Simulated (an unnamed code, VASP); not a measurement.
# AgAu2 (Au-Ag-Au stack, (111) layers): VASP beside the unnamed code, part 2 of 2

Aim: how closely do two programs agree when they are given the same cell, functional and k mesh? Of the first pair: The structure shown is the start of the unnamed-code relaxation below; VASP solves that cell, so the two are compared at the walk's first step.

VASP 6.6.1 and the unnamed code.

So far. Step 4 (Comparison): The forces differ by 5.2 meV/Å r.m.s., which is 5.0 % of the r.m.s. force of 0.105 eV/Å (both taken over all components). Where the cell holds vacuum, a pressure given here is an average over it and none of the material. Step 5 (unnamed code: relaxation, PBE): This is the run of step 2 again, met here at its other cell.

### 6. VASP: single point, PBE, relaxed cell, pair 2

Level of this step: PBE; plane waves and PAW (Au, Ag) (VASP).

The same cell, functional, mesh and smearing now go to VASP, with its own data sets.

Contents of INCAR:

```
SYSTEM = AgAu2
PREC = Accurate
ENCUT = 400
EDIFF = 1E-06
NELM = 120
ISMEAR = 0
SIGMA = 0.1
LREAL = .FALSE.
ALGO = Normal
GGA = PE
NBANDS = 22
LASPH = .TRUE.
LORBIT = 11
LWAVE = .FALSE.
LCHARG = .FALSE.
ISIF = 2
LDIPOL = .TRUE.
IDIPOL = 3
DIPOL = 0.5 0.5 0.236
LVHAR = .TRUE.
GGA_COMPAT = .FALSE.
NELMDL = -8
KPAR = 2
```

Contents of POSCAR:

```
AgAu2
1.0
    2.8328754889     -0.0000028277      0.0000000000
   -1.4164352956      2.4533435530      0.0000000000
    0.0000000000      0.0000000000     33.2454533171
Au Ag
2 1
Direct
    0.0000000000      0.0000000000      0.1610427597
    0.6666666667      0.3333333333      0.3118859698
    0.3333333333      0.6666666667      0.2364643648
```

Contents of KPOINTS:

```
Automatic mesh
0
Gamma
12 12 1
0 0 0
```

PAW data sets: Au and Ag (PBE family, release 64).

Started as:

```
mpirun -np 2 vasp_std
```

Numbers of over 12 decimals in the logs are rounded to 6 here.

The log of the run:

```text
[... set-up lines as in an earlier step ...]
 entering main loop
       N       E                     dE             d eps       ncg     rms          rms(c)
DAV:   1     0.202914648974E+03    0.20291E+03   -0.11149E+04   844   0.943E+02
DAV:   2    -0.261141845433E+00   -0.20318E+03   -0.19425E+03  1198   0.217E+02
DAV:   3    -0.939549330744E+01   -0.91344E+01   -0.89530E+01   982   0.488E+01
DAV:   4    -0.952441913575E+01   -0.12893E+00   -0.12452E+00  1012   0.579E+00
[...]
DAV:  19    -0.878301881241E+01   -0.22830E-05   -0.13754E-07   670   0.127E-03    0.336E-04
DAV:  20    -0.878302028504E+01   -0.14726E-05   -0.83397E-08   640   0.802E-04    0.214E-04
DAV:  21    -0.878302058434E+01   -0.29930E-06   -0.82361E-09   592   0.363E-04
   1 F= -.87830206E+01 E0= -.87817875E+01  d E =-.246610E-02
```

OUTCAR, selected parts (step 6):

```text
  Total       -0.1110367     -0.1110367     -0.0999387      0.0000000      0.0000000     -0.0000000
  in kB       -0.7699442     -0.7699442     -0.6929891      0.0000000      0.0000000     -0.0000000
  external PRESSURE =      -0.7442925 kB  Pullay stress =       0.0000000 kB

 POSITION                                       TOTAL-FORCE (eV/Angst)
 -----------------------------------------------------------------------------------
      0.00000      0.00000      5.35394         0.000000      0.000000      0.005238
      1.41644      0.81778     10.36879        -0.000000     -0.000000     -0.005238
      0.00000      1.63556      7.86137         0.000000      0.000000      0.000000
 -----------------------------------------------------------------------------------
    total drift:                                0.000000     -0.000000     -0.000025

  FREE ENERGIE OF THE ION-ELECTRON SYSTEM (eV)
  ---------------------------------------------------
  free  energy   TOTEN  =        -8.7830205843 eV

  energy  without entropy=       -8.7805544807  energy(sigma->0) =       -8.78178753

[... 1 part as in an earlier step ...]

[... 2 further parts left out ...]
[key lines of the parts left out:]
E-fermi :  -1.9970
```

The run ends at a pressure of -0.07 GPa, with forces up to 0.0052 eV/Å.

### 7. Side by side

What differs besides the data sets and the points named for the pairs above, as far as they apply: the data sets hold 57 valence electrons in the unnamed code (on its PAW soft_1 files) and 33 in VASP. Total energies have different zeros and are not compared.

The largest component of a force difference here is 4 meV/Å. Where the cell holds vacuum, a pressure given here is an average over it and none of the material.

### 8. VASP: zone-centre phonons, PBE

Second derivatives magnify differences that forces hide, and they need a tight electronic threshold.

Edit INCAR of step 6 so:

```diff
@@ -2,7 +2,7 @@
 PREC = Accurate
-ENCUT = 400
-EDIFF = 1E-06
+ENCUT = 500
+EDIFF = 1E-08
 NELM = 120
-ISMEAR = 0
-SIGMA = 0.1
+ISMEAR = 1
+SIGMA = 0.2
 LREAL = .FALSE.
@@ -20,2 +20,3 @@
 LVHAR = .TRUE.
+IBRION = 8
 GGA_COMPAT = .FALSE.
```

Contents of POSCAR:

```
AgAu2
1.0
    2.8322395931     -0.0000028271      0.0000000000
   -1.4161173483      2.4527928508      0.0000000000
    0.0000000000      0.0000000000     33.2454533171
Au Ag
2 1
Direct
    0.0000000000      0.0000000000      0.1609911981
    0.6666666667      0.3333333333      0.3119375315
    0.3333333333      0.6666666667      0.2364643648
```

Contents of KPOINTS:

```
Automatic mesh
0
Gamma
6 6 1
0 0 0
```

Started as:

```
mpirun -np 2 vasp_std
```

The log of the run:

```text
[... set-up lines as in an earlier step ...]
 entering main loop
       N       E                     dE             d eps       ncg     rms          rms(c)
DAV:   1     0.213788521206E+03    0.21379E+03   -0.12665E+04   316   0.113E+03
DAV:   2     0.214146851964E+01   -0.21165E+03   -0.20041E+03   412   0.234E+02
DAV:   3    -0.925121723908E+01   -0.11393E+02   -0.10674E+02   374   0.532E+01
DAV:   4    -0.941737764313E+01   -0.16616E+00   -0.16610E+00   342   0.707E+00
[...]
DAV:  25    -0.862517171114E+01   -0.70952E-07   -0.15462E-09   208   0.620E-05    0.121E-05
DAV:  26    -0.862517172420E+01   -0.13057E-07   -0.44756E-11   232   0.348E-05    0.666E-06
DAV:  27    -0.862517173309E+01   -0.88917E-08    0.47061E-11   202   0.193E-05
   1 F= -.86251717E+01 E0= -.86186555E+01  d E =-.195487E-01
 Linear response reoptimize wavefunctions to high precision
DAV:   1    -0.862517173628E+01   -0.31887E-08    0.91572E-11   214   0.136E-05
DAV:   2    -0.862517173619E+01    0.83674E-10    0.99199E-11   220   0.400E-06
 Linear response DOF=           4
 Linear response progress:
[...]
RMM:   9    -0.284891583908E+00    0.70469E-07    0.24330E-08   955   0.270E-05    0.305E-06
RMM:  10    -0.284891600892E+00   -0.16985E-07   -0.24429E-09   945   0.745E-06    0.114E-06
RMM:  11    -0.284891592657E+00    0.82355E-08   -0.15209E-09   785   0.262E-06    0.114E-06
 first order change of Fermi-energy  -0.17712E-03
 force on displaced ion       3 direction 1 :  -0.614   0.000   0.000
 Linear response progress:
  Degree of freedom:   4/  4
       N       E                     dE             d eps       ncg     rms          rms(c)
RMM:   1     0.575901529046E-01    0.57590E-01    0.90678E+00   884   0.867E+00
RMM:   2    -0.436910655406E+00   -0.49450E+00   -0.85657E-02   506   0.213E+00    0.157E+00
RMM:   3    -0.840833753876E+00   -0.40392E+00   -0.44641E-01   535   0.309E+00    0.500E+00
RMM:   4    -0.351590050053E+00    0.48924E+00   -0.21491E-01   490   0.190E+00    0.878E-01
[...]
RMM:  20    -0.333782016897E+00    0.16593E-06   -0.17284E-09   525   0.325E-05    0.687E-06
RMM:  21    -0.333781991888E+00    0.25009E-07   -0.29970E-09   460   0.116E-05    0.109E-06
RMM:  22    -0.333781991099E+00    0.78837E-09    0.15682E-09   453   0.655E-06    0.106E-06
 first order change of Fermi-energy   0.10247E+00
 force on displaced ion       3 direction 3 :   0.000   0.000   3.236
 Linear response finished
```

From OUTCAR (step 8):

```text
  Total        0.3535593      0.3535593     -0.5869478     -0.0000000     -0.0000000     -0.0000000
  in kB        2.4527311      2.4527311     -4.0718068     -0.0000000     -0.0000000     -0.0000000
  external PRESSURE =       0.2778851 kB  Pullay stress =       0.0000000 kB

 POSITION                                       TOTAL-FORCE (eV/Angst)
 -----------------------------------------------------------------------------------
      0.00000      0.00000      5.35223        -0.000000      0.000000      0.111193
      1.41612      0.81760     10.37050         0.000000     -0.000000     -0.111193
      0.00000      1.63519      7.86137         0.000000      0.000000      0.000000
 -----------------------------------------------------------------------------------
    total drift:                                0.000000      0.000000      0.000094

[... 2 further parts left out ...]
```

Energies printed during the response cycles are not total energies of the cell.

### 9. The unnamed code: zone-centre phonons, PBE

The same cell, functional, mesh and smearing now go to the unnamed code, which takes its cutoff from its data sets.

The cell is taken from a series of runs on this material, whose earlier steps may have relaxed, scaled, displaced or heated it; both programs get it as it stands.

Contents of input.yaml:

```yaml
crystal:
  lattice:
    - [2.8322395931, -2.8271e-06, 0.0]
    - [-1.4161173483, 2.4527928508, 0.0]
    - [0.0, 0.0, 33.2454533171]
  atoms:
    - { symbol: Au, position: [0.0, 0.0, 0.1609911981] }
    - { symbol: Ag, position: [0.3333333333, 0.6666666667, 0.2364643648] }
    - { symbol: Au, position: [0.6666666667, 0.3333333333, 0.3119375315] }
  periodic: [true, true, false]
kpoints:
  mp_grid: { grid: [6, 6, 1] }
hamiltonian:
  xc: pbe
  pseudopotentials: { kind: paw, paw: { folder: soft_1 } }
scf:
  occupations: { method: methfessel_paxton, width: 0.2 }
output:
  eigenvalues: true
phonons:
  method: dfpt
  qmesh: [2, 2, 1]
  temperatures: { t_max: 1000, t_step: 50 }
  qpath:
    path:
      - [0.0, 0.0, 0.0]
      - [0.5, 0.0, 0.0]
      - [0.33333333, 0.33333333, 0.0]
      - [0.0, 0.0, 0.0]
    npoints: 10
```

Started as:

```
dft run input.yaml --threads 8 --pin off --max-ram 20480MiB --backend cpu --events-out ev --progress --plain --runs-dir out
```

The log of the run:

```text
[...]
largest difference from the sums on the solved wave vectors: F 1.11e-1 eV, S 1.70e-4 and C_V 5.97e-5 eV/K
  zero-point energy: 0.048572 eV/cell   skipped modes (ω ≤ 0): 8, of them read as no rigid motion or as one in doubt: 5 (5.325e-2 modes/cell left out, lowest -8.72 cm⁻¹)   left out of the sums: 6.41e-3 of the cell's modes: C_V's classical limit lies that fraction below 3 k_B per atom; for a crystal, a wire or a layer, F and S can be off by more, and a phonons.interpolated_qmesh denser along its periods is the remedy for the sampling
[key lines of the parts left out:]
SCF converged after 15 iterations
Free energy (F): -33892.490745 eV
Fermi energy:    -4.763197 eV
```

Wall time 68 s (8 threads of Arm Neoverse N1, shared host); peak memory 1.2 GiB.

### 10. Comparison

What differs besides the data sets and the points named for the pairs above, as far as they apply: VASP's run holds the zone centre alone; the data sets hold 57 valence electrons in the unnamed code (on its PAW soft_1 files) and 33 in VASP; the cutoff is 420 eV in the unnamed code and 500 eV in VASP. Total energies have different zeros and are not compared.

Compared:

| quantity | unnamed code | VASP | difference |
| --- | --- | --- | --- |
| frequency 1 of the sorted lists (cm⁻¹) | 0.0 | -111.7 | +111.7 |

That frequency is where the two lists differ most. Here are all the zone-centre modes by rising frequency (cm⁻¹; imaginary ones negative). Three are rigid translations and should lie at zero:

| program | modes |
| --- | --- |
| unnamed code | 0.0, 0.0, 0.0, 15.5, 15.5, 27.1, 44.7, 44.7, 117.6 |
| VASP | -111.7, 0.0, 0.0, 15.6, 15.6, 28.7, 44.4, 44.4, 132.7 |

Not compared: the zone-centre modes one by one (VASP has an acoustic mode far from zero). Where the cell holds vacuum, a pressure given here is an average over it and none of the material.

### 11. Summary of results

- r.m.s. force difference (single point, PBE, start cell, pair 1): 5.2 meV/Å
- r.m.s. force difference (single point, PBE, relaxed cell, pair 2): 2 meV/Å
- difference in frequency 1 of the sorted lists (zone-centre phonons, PBE): 112 cm⁻¹

What this shows: The r.m.s. force difference is 5.2 meV/Å (single point, PBE, start cell, pair 1), within the 12 meV/Å picked in this series as the mark of a large difference. The data sets hold unlike numbers of valence electrons (57 in the unnamed code and 33 in VASP), so part of the differences may come from the potentials. What causes the difference of the zone-centre phonons, PBE pair stays open here. 2 further pairs of this series are not shown here. How closely two codes agree says nothing of how well the functional describes the real material.

### A fault in the set-up: the dipole correction in a response run

The input of VASP's phonon run in step 8 combines linear response (IBRION = 8) with the dipole correction (LDIPOL). VASP doesn't warn of that, but in this version the combination can spoil the modes that move atoms along the normal. The modes show it: a free slab can be moved in any direction at no cost, so three of them must be zero, yet only two lie within 10 cm⁻¹ of zero.

The rerun leaves the dipole correction out. Changes to INCAR:

```diff
-LDIPOL = .TRUE.
-IDIPOL = 3
-DIPOL = 0.5 0.5 0.236
-LVHAR = .TRUE.
```

The runs of the test:

| run | LDIPOL |
| --- | --- |
| first run | on |
| rerun | off |
| finite displacements | on |

The modes in cm⁻¹, with imaginary ones negative and each column sorted, so that a row need not be the same vibration throughout:

| no. | first run | rerun | finite displacements | unnamed code, unchanged |
| --- | --- | --- | --- | --- |
| 1 | -111.7 | 0.0 | -0.1 | 0.0 |
| 2 | 0.0 | 0.0 | -0.1 | 0.0 |
| 3 | 0.0 | 0.0 | 0.0 | 0.0 |
| 4 | 15.6 | 15.6 | 15.6 | 15.5 |
| 5 | 15.6 | 15.6 | 15.6 | 15.5 |
| 6 | 28.7 | 29.0 | 29.3 | 27.1 |
| 7 | 44.4 | 44.4 | 44.5 | 44.7 |
| 8 | 44.4 | 44.4 | 44.5 | 44.7 |
| 9 | 132.7 | 116.9 | 117.0 | 117.6 |

Finite displacements (IBRION = 6) are an independent check, and do work with the dipole correction. Row by row, the rerun and that check differ by at most 0.4 cm⁻¹. Differences are taken before rounding. The first run was on 2 MPI ranks of Intel Xeon Platinum 8488C (Sapphire Rapids), shared host. The new runs used another build of VASP 6.6.1, on 2 MPI ranks of AMD EPYC (Zen 4) in a virtual machine, shared host.

Row by row, the first run and the rerun differ most at no. 1 (-111.7 against 0.0 cm⁻¹) and no. 9 (132.7 against 116.9 cm⁻¹). Row by row, the rerun and the unnamed code differ by at most 1.9 cm⁻¹. The new values replace the first ones. The other numbers above are still those of the first settings.

[Lines on the potential files, build, host, timing and source positions are cut from VASP's logs without a mark.]

[Logs are printed without paths, hosts, clocks, repeated set-up lines and the standing remarks that a program may print on its own settings, such as how far it seeks lower states.]

[Hosts, paths, dates, database ids (printed as entryN), source tags and the programs' standing remarks are cut or masked in the printed files.]

[VASP runs that did not converge can be left out without a line of their own.]
